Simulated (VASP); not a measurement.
# ZnO (P6_3mc) in VASP: dielectric tensor with r2SCAN

Aim: the dielectric tensor of ZnO with r2SCAN.

Program: VASP 6.6.1. These are calculated values, not measurements. Logs are shortened: lines on timing, memory, paths and dates and some standing lists are left out, and cuts for length are marked.

### Step 1. The cell of the first run

The structure is hexagonal, space group P6_3mc (No. 186). The conventional cell has a = 3.235 Å, b = 3.235 Å, c = 5.211 Å, α = 90.00°, β = 90.00°, γ = 120.00°. Within 2.6 Å of Zn (site symmetry 3m) lie 4 O at 1.97 to 1.98 Å. Within 2.6 Å of O (site symmetry 3m) lie 4 Zn at 1.97 to 1.98 Å.

### Step 2. Dielectric tensor, r2SCAN

The input, INCAR:

```
SYSTEM = ZnO
ALGO = Normal
EDIFF = 1E-8
ENCUT = 520
ISIF = 2
ISMEAR = 0
LASPH = .True.
LCALCEPS = .True.
LCHARG = .False.
LMIXTAU = .True.
LREAL = .False.
LWAVE = .False.
METAGGA = R2SCAN
NELM = 60
PREC = Accurate
SIGMA = 0.01
```

The input, KPOINTS:

```
k-points
0
Gamma
  9 9 4
  0 0 0
```

The input, POSCAR:

```
ZnO
1.0
    3.2353408559      0.0000000000      0.0000000000
   -1.6176704279      2.8018873711      0.0000000000
    0.0000000000      0.0000000000      5.2109518619
Zn O
2 2
Direct
    0.3333333333      0.6666666667     -0.0023477509
    0.6666666667      0.3333333333      0.4976522491
    0.3333333333      0.6666666667      0.3773477509
    0.6666666667      0.3333333333      0.8773477509
```

Potentials or basis: VASP PAW PBE potentials, release 64 (Zn, O).

Command:

```
> cat potpaw_PBE.64/Zn/POTCAR potpaw_PBE.64/O/POTCAR > POTCAR
> mpirun -np 1 vasp_std > vasp.out
```

OUTCAR:

```text
SYSTEM = ZnO
   EDIFF = 1E-8
   ENCUT = 520
   ISIF = 2
   ISMEAR = 0
   LASPH = .True.
   LREAL = .False.
   METAGGA = R2SCAN
   NELM = 60
   PREC = Accurate

 ion  position               nearest neighbor table
   1  0.333  0.667  0.998-   4 1.97   4 1.97   4 1.97   3 1.98
   2  0.667  0.333  0.498-   3 1.97   3 1.97   3 1.97   4 1.98
   3  0.333  0.667  0.377-   2 1.97   2 1.97   2 1.97   1 1.98
   4  0.667  0.333  0.877-   1 1.97   1 1.97   1 1.97   2 1.98

  LATTYP: Found a hexagonal cell.
 ALAT       =     3.2353408559
 C/A-ratio  =     1.6106345804

  Lattice vectors:

 A1 = (   3.2353408559,   0.0000000000,   0.0000000000)
 A2 = (  -1.6176704279,   2.8018873711,   0.0000000000)
 A3 = (   0.0000000000,   0.0000000000,   5.2109518619)

Analysis of symmetry for initial positions (statically):
=====================================================================
 Subroutine PRICEL returns:
 Original cell was already a primitive cell.

 Routine SETGRP: Setting up the symmetry group for a
 hexagonal supercell.

 Subroutine GETGRP returns: Found 12 space group operations
 (whereof  6 operations were pure point group operations)
 out of a pool of 24 trial point group operations.

The static configuration has the point symmetry C_3v.
 The point group associated with its full space group is C_6v.

Analysis of symmetry for dynamics (positions and initial velocities):
=====================================================================
 Subroutine PRICEL returns:
 Original cell was already a primitive cell.

 Routine SETGRP: Setting up the symmetry group for a
 hexagonal supercell.

 Subroutine GETGRP returns: Found 12 space group operations
 (whereof  6 operations were pure point group operations)
 out of a pool of 24 trial point group operations.

The dynamic configuration has the point symmetry C_3v.
 The point group associated with its full space group is C_6v.

 Subroutine INISYM returns: Found 12 space group operations
 (whereof  6 operations are pure point group operations),
 and found     1 'primitive' translations

----------------------------------------------------------------------------------------

                                     Primitive cell

  volume of cell :      47.2376

  direct lattice vectors                    reciprocal lattice vectors
     3.235340856  0.000000000  0.000000000     0.309086444  0.178451142  0.000000000
    -1.617670428  2.801887371  0.000000000     0.000000000  0.356902283  0.000000000
     0.000000000  0.000000000  5.210951862     0.000000000  0.000000000  0.191903519

  length of vectors
     3.235340856  3.235340856  5.210951862     0.356902283  0.356902283  0.191903519

  position of ions in fractional coordinates (direct lattice)
     0.333333333  0.666666667  0.997652249
     0.666666667  0.333333333  0.497652249
     0.333333333  0.666666667  0.377347751
     0.666666667  0.333333333  0.877347751

  ion indices of the primitive-cell ions
   primitive index   ion index
                 1           1
                 2           2
                 3           3
                 4           4

----------------------------------------------------------------------------------------

 KPOINTS: k-points

Automatic generation of k-mesh.
 Grid dimensions read from file:
 generate k-points for:    9    9    4

 Generating k-lattice:

  Cartesian coordinates                     Fractional coordinates (reciprocal lattice)
     0.034342938  0.019827905  0.000000000     0.111111111 -0.000000000  0.000000000
     0.000000000  0.039655809  0.000000000     0.000000000  0.111111111  0.000000000
     0.000000000  0.000000000  0.047975880     0.000000000  0.000000000  0.250000000

  Length of vectors
     0.039655809  0.039655809  0.047975880

  Shift w.r.t. Gamma in fractional coordinates (k-lattice)
[... 41 lines left out ...]
   NGXF,Y,Z  is equivalent  to a cutoff of  24.66, 24.66, 25.52 a.u.
 SYSTEM =  ZnO
   PREC   = accura    normal or accurate (medium, high low for compatibility)
   ISTART =      0    job   : 0-new  1-cont  2-samecut
   ICHARG =      2    charge: 1-file 2-atom 10-const
   ISPIN  =      1    spin polarized calculation?
   LNONCOLLINEAR =      F non collinear calculations
   LSORBIT =      F    spin-orbit coupling
   LASPH  =      T    aspherical Exc in radial PAW
   ENCUT  =  520.0 eV  38.22 Ry    6.18 a.u.   6.02  6.02  9.69*2*pi/ulx,y,z
   NELM   =     60;   NELMIN=  2; NELMDL= -5     # of ELM steps
   EDIFF  = 0.1E-07   stopping-criterion for ELM
   LREAL  =      F    real-space projection
   EDIFFG = 0.1E-06   stopping-criterion for IOM
   NSW    =      0    number of steps for IOM
   IBRION =     -1    ionic relax: 0-MD 1-quasi-New 2-CG
   NFREE  =      0    steps in history (QN), initial steepest desc. (CG)
   ISIF   =      2    stress and relaxation
   ISYM   =      2    0-nonsym 1-usesym 2-fastsym
   POTIM  = 0.5000    time-step for ionic-motion
   TEBEG  =    0.0;   TEEND  =   0.0 temperature during run
   PSTRESS=    0.0 pullay stress
   NELECT =      36.0000    total number of electrons
   NUPDOWN=      -1.0000    fix difference up-down
   EMIN   =  10.00;   EMAX   =-10.00  energy-range for DOS
   EFERMI =   0.00;   METHOD = LEGACY
   ISMEAR =     0;   SIGMA  =   0.01  broadening in eV -4-tet -1-fermi 0-gaus
   EFERMI_NEDOS =   21; number of points for ismear=-14 and -15
   IALGO  =     38    algorithm
   IMIX   =      4    mixing-type and parameters
     AMIX     =   0.40;   BMIX     =  1.00
     AMIX_MAG =   1.60;   BMIX_MAG =  1.00
  volume/ion in A,a.u.               =      11.81        79.69
  Fermi-wavevector in a.u.,A,eV,Ry     =   1.495362  2.825825 30.424099  2.236108
  Thomas-Fermi vector in A             =   2.607517
   LORBIT       =      0    0 simple, 1 ext, 2 COOP (PROOUT), +10 PAW based schemes
   METAGGA = R2SCAN    functional components
   LHFCALC =     F    Hartree Fock is set to
   AEXX    =    0.0000 exact exchange contribution
   IVDW    =     0    specifies the selected vdW correction
   LEPSILON=     F    determine dielectric tensor
   LRPA    =     F    only Hartree local field effects (RPA)
   LRPA       =     F
 non-spin polarized calculation
 Gauss-broadening in eV      SIGMA  =   0.01
  energy-cutoff  :      520.00
  volume of cell :       47.24
 maximum number of plane-waves:      1296
   NGX = 13   NGY = 13   NGZ = 19

 Total electronic dipole moment: p[elc]=(    -0.00000     0.00849    -5.17040 ) |e| Angst

 number of electron      36.0000032 magnetization

 Free energy of the ion-electron system (eV)
  ---------------------------------------------------
  ext. energy  EPLUGINS =         0.00000000
  ---------------------------------------------------
  free energy    TOTEN  =       -36.26596057 eV

  energy without entropy =      -36.26596057  energy(sigma->0) =      -36.26596057

 E-fermi :   0.9813     XC(G=0): -11.7064

 val. band max:        0.9190309987   @ k =   0.0000   0.0000   0.0000
 cond. band min:   10000.0000000000   @ k =   0.0000   0.0000   0.0000
 fundamental gap:   9999.0809690013
 Fermi energy:         0.9812537478

 k-point     1 :       0.0000    0.0000    0.0000
  band No.  band energies     occupation
      1     -18.2264      2.00000
      2     -17.5302      2.00000
      3      -4.9397      2.00000
      4      -4.9397      2.00000
      5      -4.8825      2.00000
      6      -4.8352      2.00000
[... 589 lines left out ...]
     21   10000.0000      0.00000
     22   10000.0000      0.00000

 [... further k-points ...]

------------------------ aborting loop because EDIFF is reached ----------------------------------------

            Ionic dipole moment: p[ion]=(     0.00000     0.00000    38.93533 ) |e| Angst

 Total electronic dipole moment: p[elc]=(     0.00000     0.00000    -5.16186 ) |e| Angst

 MACROSCOPIC STATIC DIELECTRIC TENSOR (including local field effects)
 ------------------------------------------------------
           4.253147     0.000000     0.000000
           0.000000     4.253147     0.000000
           0.000000     0.000000     4.271377
 ------------------------------------------------------

 PIEZOELECTRIC TENSOR (including local field effects) (e Angst)
          XX          YY          ZZ          XY          YZ          ZX
  --------------------------------------------------------------------------------
  x     0.00000     0.00000    -0.00000     0.00000     0.00000     1.13944
  y    -0.00000     0.00000     0.00000    -0.00000     1.13930     0.00000
  z     1.07653     1.07653    -2.20303     0.00000     0.00000     0.00000

 PIEZOELECTRIC TENSOR (including local field effects) (C/m^2)
          XX          YY          ZZ          XY          YZ          ZX
  --------------------------------------------------------------------------------
  x     0.00000     0.00000    -0.00000     0.00000     0.00000     0.38647
  y    -0.00000     0.00000     0.00000    -0.00000     0.38642     0.00000
  z     0.36513     0.36513    -0.74721     0.00000     0.00000     0.00000

 BORN EFFECTIVE CHARGES (including local field effects) (in |e|, cummulative output)
 ---------------------------------------------------------------------------------
 ion    1
    1     2.08005     0.00000     0.00000
    2     0.00000     2.08005    -0.00000
    3    -0.00000     0.00000     2.13126
 ion    2
    1     2.08005     0.00000     0.00000
    2     0.00000     2.08005     0.00000
    3     0.00000     0.00000     2.13126
 ion    3
    1    -2.08005    -0.00000    -0.00000
    2    -0.00000    -2.08005     0.00000
    3     0.00000     0.00000    -2.13126
 ion    4
    1    -2.08005    -0.00000     0.00000
    2    -0.00000    -2.08005     0.00000
    3    -0.00000     0.00000    -2.13126

  FORCE on cell =-STRESS in cart. coord.  units (eV):
  Direction    XX          YY          ZZ          XY          YZ          ZX
  --------------------------------------------------------------------------------------
  -------------------------------------------------------------------------------------
  Total        0.2993279      0.2993279      0.3237113      0.0000000      0.0000000     -0.0000000
  in kB       10.1524310     10.1524310     10.9794528      0.0000000      0.0000000     -0.0000000
  external PRESSURE =      10.4281049 kB  Pullay stress =       0.0000000 kB

 VOLUME and BASIS-vectors are now :
 -----------------------------------------------------------------------------
  energy-cutoff  :      520.00
  volume of cell :       47.24
      direct lattice vectors                 reciprocal lattice vectors
     3.235340856  0.000000000  0.000000000     0.309086444  0.178451142  0.000000000
    -1.617670428  2.801887371  0.000000000     0.000000000  0.356902283  0.000000000
     0.000000000  0.000000000  5.210951862     0.000000000  0.000000000  0.191903519

 POSITION                                       TOTAL-FORCE (eV/Angst)
 -----------------------------------------------------------------------------------
     -0.00000      1.86792      5.19872        -0.000000     -0.000000      0.002931
      1.61767      0.93396      2.59324        -0.000000     -0.000000      0.002931
     -0.00000      1.86792      1.96634        -0.000000      0.000000     -0.002931
      1.61767      0.93396      4.57182         0.000000     -0.000000     -0.002931
 -----------------------------------------------------------------------------------
    total drift:                                0.000001      0.000002     -0.001087

  FREE ENERGIE OF THE ION-ELECTRON SYSTEM (eV)
  ---------------------------------------------------
  free  energy   TOTEN  =       -36.2659605702 eV

  energy  without entropy=      -36.2659605702  energy(sigma->0) =      -36.26596057
```

Run time: 60 min. Hardware: 1 thread of Intel Xeon Platinum 8488C (Sapphire Rapids), shared host; peak memory 0.72 GiB.

What came out:

```
Band gap on the k mesh                  : 1.23 eV
Electronic dielectric tensor (diagonal) : 4.25, 4.25, 4.27
Born charges (mean of the diagonal)     : Zn +2.10; O -2.10 e
```

Levels at points of the mesh, in eV from the valence-band top:
| k point | band 15 | band 16 | band 17 | band 18 | band 19 | band 20 | band 21 | band 22 |
| --- | --- | --- | --- | --- | --- | --- | --- | --- |
| (0.00, 0.00, 0.00) | -0.82 | -0.10 | 0.00 | 0.00 | 1.23 | 5.87 | 8.83 | 13.73 |
| (0.00, 0.00, 0.50) | -0.40 | -0.40 | -0.40 | -0.40 | 3.94 | 3.94 | 10.83 | 10.83 |

Electronic dielectric tensor:
```
4.25 0.00 0.00
0.00 4.25 0.00
0.00 0.00 4.27
```

Born effective charge tensors (e):
atom 1, Zn
```
2.08 0.00 0.00
0.00 2.08 0.00
0.00 0.00 2.13
```
atom 2, Zn
```
2.08 0.00 0.00
0.00 2.08 0.00
0.00 0.00 2.13
```
atom 3, O
```
-2.08  0.00  0.00
 0.00 -2.08  0.00
 0.00  0.00 -2.13
```
atom 4, O
```
-2.08  0.00  0.00
 0.00 -2.08  0.00
 0.00  0.00 -2.13
```

Dipole moments of the cell (e·Å, modulo the quantum; the electronic one includes what the last applied field induces): ionic 0.000, 0.000, 38.935; electronic 0.000, 0.000, -5.162

Caveat: the PAW data sets were made with another functional, which shifts forces and pressure a little.

Where the log of VASP gives a gap of about 10000 eV, its empty bands hold a placeholder energy. The results here don't use that gap.

Follow-up:

There is a warning in the output of the VASP run above:

```
One or more components of EFIELD_PEAD are too large for comfort. In
all probability, you are too near to the onset of Zener tunneling.
Possible SOLUTIONS:
) Choose a smaller electric field.
) Use a less dense grid of k-points.
```

The finite field is too strong for this gap and k mesh. Near the onset of Zener tunnelling the polarised state is no longer stable, and the response needn't be linear. A weaker field also needs a tight EDIFF, as the signal shrinks with it.

So the calculation was run again with this line in the INCAR, and nothing else changed:

```
EFIELD_PEAD = 0.002 0.002 0.002
```

The warning no longer appears.

|  | first run | second run |
| --- | --- | --- |
| electronic dielectric constant, mean of the diagonal | 4.26 | 4.20 |
| largest Born charge in size, mean of the diagonal (e) | 2.10 | 2.07 |

With the change the largest Born charge falls by 0.03 e and the dielectric constant falls by 0.06 (1.4 %). The weaker field's signal is nearer the noise of the electronic convergence, so the difference is a guide to the uncertainty rather than a correction.

Both runs used VASP 6.6.1, the later one in a build with local bug fixes that don't change this comparison. The second took 33 min on one core of an Intel Xeon 6975P-C, on a shared host.
